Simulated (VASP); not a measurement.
Write the native input for VASP 6.6.1 that does the following.

```yaml
Task: G0W0 quasiparticle levels
Functional: PBE
Potentials_or_basis: VASP PAW PBE potentials, release 64 (Pb_d_GW, O_GW)
Cutoff: 500 eV
k_mesh: 4 × 4 × 2
Occupations: gaussian, width 0.01 eV
Spin: no spin polarisation
GW_scheme: G0W0
GW_iterations: 1
Cutoff_of_the_response_function: 150
Frequency_points: 50
Empty_bands: 332
Further_INCAR_settings: ALGO = EVGW0; EDIFF = 1e-08; NBANDS = 354
```

The system is PbO (Litharge).

```
Pb O
1.0
     3.99000    0.00000    0.00000
     0.00000    3.99000    0.00000
     0.00000    0.00000    5.01000
Pb O
2 2
Direct
  0.50000 0.00000 0.76000
  0.00000 0.50000 0.24000
  0.50000 0.50000 0.00000
  0.00000 0.00000 0.00000
```

These files were run (other wordings do the same):

POSCAR

```
PbO
1.0
    3.9900000000      0.0000000000      0.0000000000
    0.0000000000      3.9900000000      0.0000000000
    0.0000000000      0.0000000000      5.0100000000
Pb O
2 2
Direct
    0.5000000000      0.0000000000      0.7600000000
    0.0000000000      0.5000000000      0.2400000000
    0.5000000000      0.5000000000      0.0000000000
    0.0000000000      0.0000000000      0.0000000000
```

INCAR.step1

```
SYSTEM = PbO
PREC     = Accurate       ! precision mode
ENCUT    = 500            ! plane-wave cutoff, eV
EDIFF    = 1E-8           ! SCF threshold, eV
ISMEAR   = 0              ! smearing method
SIGMA    = 0.01           ! smearing width, eV
LREAL    = .False.        ! projectors in reciprocal space
LASPH    = .True.         ! aspherical terms in the spheres
NELM     = 100            ! most SCF steps
ALGO     = Fast           ! electronic algorithm
LWAVE    = .True.         ! write WAVECAR
LCHARG   = .False.        ! write CHGCAR
GGA      = PE             ! functional
KPAR     = 4
```

INCAR.step2

```
SYSTEM = PbO
PREC     = Accurate       ! precision mode
ENCUT    = 500            ! plane-wave cutoff, eV
EDIFF    = 1E-8           ! SCF threshold, eV
ISMEAR   = 0              ! smearing method
SIGMA    = 0.01           ! smearing width, eV
LREAL    = .False.        ! projectors in reciprocal space
LASPH    = .True.         ! aspherical terms in the spheres
NELM     = 1              ! most SCF steps
ALGO     = Exact          ! electronic algorithm
LWAVE    = .True.         ! write WAVECAR
LCHARG   = .False.        ! write CHGCAR
GGA      = PE             ! functional
NBANDS   = 354            ! bands
LOPTICS  = .True.         ! frequency-dependent dielectric function
ISTART   = 1            
KPAR     = 4
```

INCAR.step3

```
SYSTEM = PbO
PREC     = Accurate       ! precision mode
ENCUT    = 500            ! plane-wave cutoff, eV
EDIFF    = 1E-8           ! SCF threshold, eV
ISMEAR   = 0              ! smearing method
SIGMA    = 0.01           ! smearing width, eV
LREAL    = .False.        ! projectors in reciprocal space
LASPH    = .True.         ! aspherical terms in the spheres
ALGO     = EVGW0          ! electronic algorithm
LWAVE    = .False.        ! write WAVECAR
LCHARG   = .False.        ! write CHGCAR
GGA      = PE             ! functional
NELMGW   = 1            
NBANDS   = 354            ! bands
ENCUTGW  = 150            ! cutoff of the response function
NOMEGA   = 50             ! frequency points
PRECFOCK = Fast         
ISTART   = 1            
NBANDSGW = 30           
KPAR     = 4
```

KPOINTS

```
regular mesh
0
Gamma
  4 4 2
  0 0 0
```

Potentials or basis: VASP PAW PBE potentials, release 64 (Pb_d_GW, O_GW).

Command:

```sh
$ cat potpaw_PBE.64/Pb_d_GW/POTCAR potpaw_PBE.64/O_GW/POTCAR > POTCAR
$ cp INCAR.step1 INCAR
$ mpirun -np 4 vasp_std > vasp.out
$ cp INCAR.step2 INCAR
$ mpirun -np 4 vasp_std > vasp.out
$ cp INCAR.step3 INCAR
$ mpirun -np 4 vasp_std > vasp.out
```

Results of the run:

```json
{"Band gap on the k mesh, mean-field level": "1.15 eV, indirect (least direct gap 2.10 eV)", "Quasiparticle gap": "2.23 eV", "Least direct quasiparticle gap": "2.83 eV"}
```

Caveat: the k mesh is coarse (spacing up to 0.63 Å⁻¹), so the values aren't converged; screening cutoff and mesh are small and nothing is extrapolated, so the quasiparticle values aren't converged; spin-orbit coupling is left out, which as a rule narrows the gap of such compounds by several tenths of an eV.

It took 8.4 min on 4 MPI ranks on Intel(R) Xeon(R) Platinum 8259CL CPU @ 2.50GHz (Skylake/Cascade Lake), with other jobs on the host, peak memory 1.4 GiB a rank.

Refining the calculation:

The output of the VASP run above holds a warning:

```
Automatic setting of frequency mesh for GW failed. Frequency mesh
properly not suitable for determining QP energies. Consider
increasing number of kpoints.
```

The frequency grid, with NOMEGA = 50 and OMEGAMAX left to VASP, is too coarse for a Kohn–Sham gap of 1.15 eV. The warning speaks of k-points, but it appears when OMEGAMAX/NOMEGA is more than about half the Kohn–Sham gap, and a denser frequency grid ends it on the same k mesh.

So the calculation was run again with these lines in the INCAR, and nothing else changed:

```
NOMEGA = 96
OMEGAMAX = 30
```

The warning no longer appears. A third run, with NOMEGA = 192, tests whether that is enough.

|  | first run | second run | third run |
| --- | --- | --- | --- |
| quasiparticle gap (eV) | 2.23 | 1.60 | 1.59 |
| least direct quasiparticle gap (eV) | 2.83 | 2.09 | 2.07 |

The coarse grid made the gap 0.63 eV wider than the second run's. Refining further moves it by only 0.01 eV, so about 1.59 eV is the value to keep from these settings. The k mesh, the bands and the response cutoff are unchanged, so this says nothing about their convergence.

All runs used VASP 6.6.1, the later ones in a build with local bug fixes that don't change this comparison. The second took 33 min on one core of an Intel Xeon Platinum 8375C, on a shared host.
